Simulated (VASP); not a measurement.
A run of VASP 6.6.1 is set up as follows.

File INCAR:

```
ALGO = Normal ; DIPOL = 0.5 0.5 0.500
EDIFF = 1E-6 ; EDIFFG = -0.005
ENCUT = 600 ; GGA = PE
IBRION = 2 ; IDIPOL = 3
ISIF = 3 ; ISMEAR = -1
LASPH = True ; LCHARG = False
LDIPOL = True ; LREAL = False
LWAVE = False ; NELM = 60
NSW = 80 ; PREC = Accurate
SIGMA = 0.02
```

File KPOINTS:

```
k-points
0
Gamma
  12 12 1
```

The input POSCAR:

```
TePdS
1.0
    3.9252179600      0.0000000000      0.0000000000
   -1.9626089800      3.3993384688      0.0000000000
    0.0000000000      0.0000000000     18.0000000000
Pd S Te
1 1 1
Direct
    0.0000000000      0.0000000000      0.5000000000
    0.3333333333      0.6666666667      0.5886091848
    0.6666666667      0.3333333333      0.4113908152
```

Potentials or basis: VASP PAW PBE potentials, release 64 (Pd, S, Te).

The run is started by

```bash
$ cat potpaw_PBE.64/Pd/POTCAR potpaw_PBE.64/S/POTCAR potpaw_PBE.64/Te/POTCAR > POTCAR
$ mpirun -np 1 vasp_std > vasp.out
```

(1) Estimate the band gap on the k mesh.

(2) Predict the relaxed cell.

(3) Estimate the space group after relaxing (to 0.1 Å).

Results:

(1) 0.44 eV (least direct gap 0.91 eV).

(2) a = 3.798 Å, b = 3.798 Å, c = 15.932 Å, α = 90.00°, β = 90.00°, γ = 120.00°.

(3) P3m1 (No. 156).

Caveat: the relaxation moved the vacuum too, so the length across it says nothing of the material; spin-orbit coupling is left out, which moves the levels of the heavy elements.

Time and hardware: the PBE cell relaxation behind this (3 atoms in its input) took 21 min of wall time on one MPI rank of Intel Xeon 8259CL. The host was shared with other jobs.

Follow-up:

A setting needs another look in the VASP run above. ISIF = 3 relaxes the whole cell, including the vector across the vacuum. That length has no physical value to relax to, so the relaxed volume means nothing, and if the vacuum shrinks the periodic images begin to interact. Only the in-plane vectors should relax.

So the calculation was run again with this line in the INCAR, and nothing else changed:

```
LATTICE_CONSTRAINTS = .TRUE. .TRUE. .FALSE.
```

|  | first run | second run |
| --- | --- | --- |
| length of the vector across the vacuum (Å) | 15.932 | 18.000 |
| relaxed length of the first cell vector (Å) | 3.798 | 3.797 |
| relaxed length of the second cell vector (Å) | 3.798 | 3.797 |
| gap on the k mesh (eV) | 0.44 | 0.43 |

The first run's third vector and volume are artefacts of the relaxation. The in-plane vectors agree to 0.002 Å, so those stand.

Both runs used VASP 6.6.1, the later one in a build with local bug fixes that don't change this comparison. The second took 14 min on one core of an Intel Xeon 6975P-C, on a shared host.
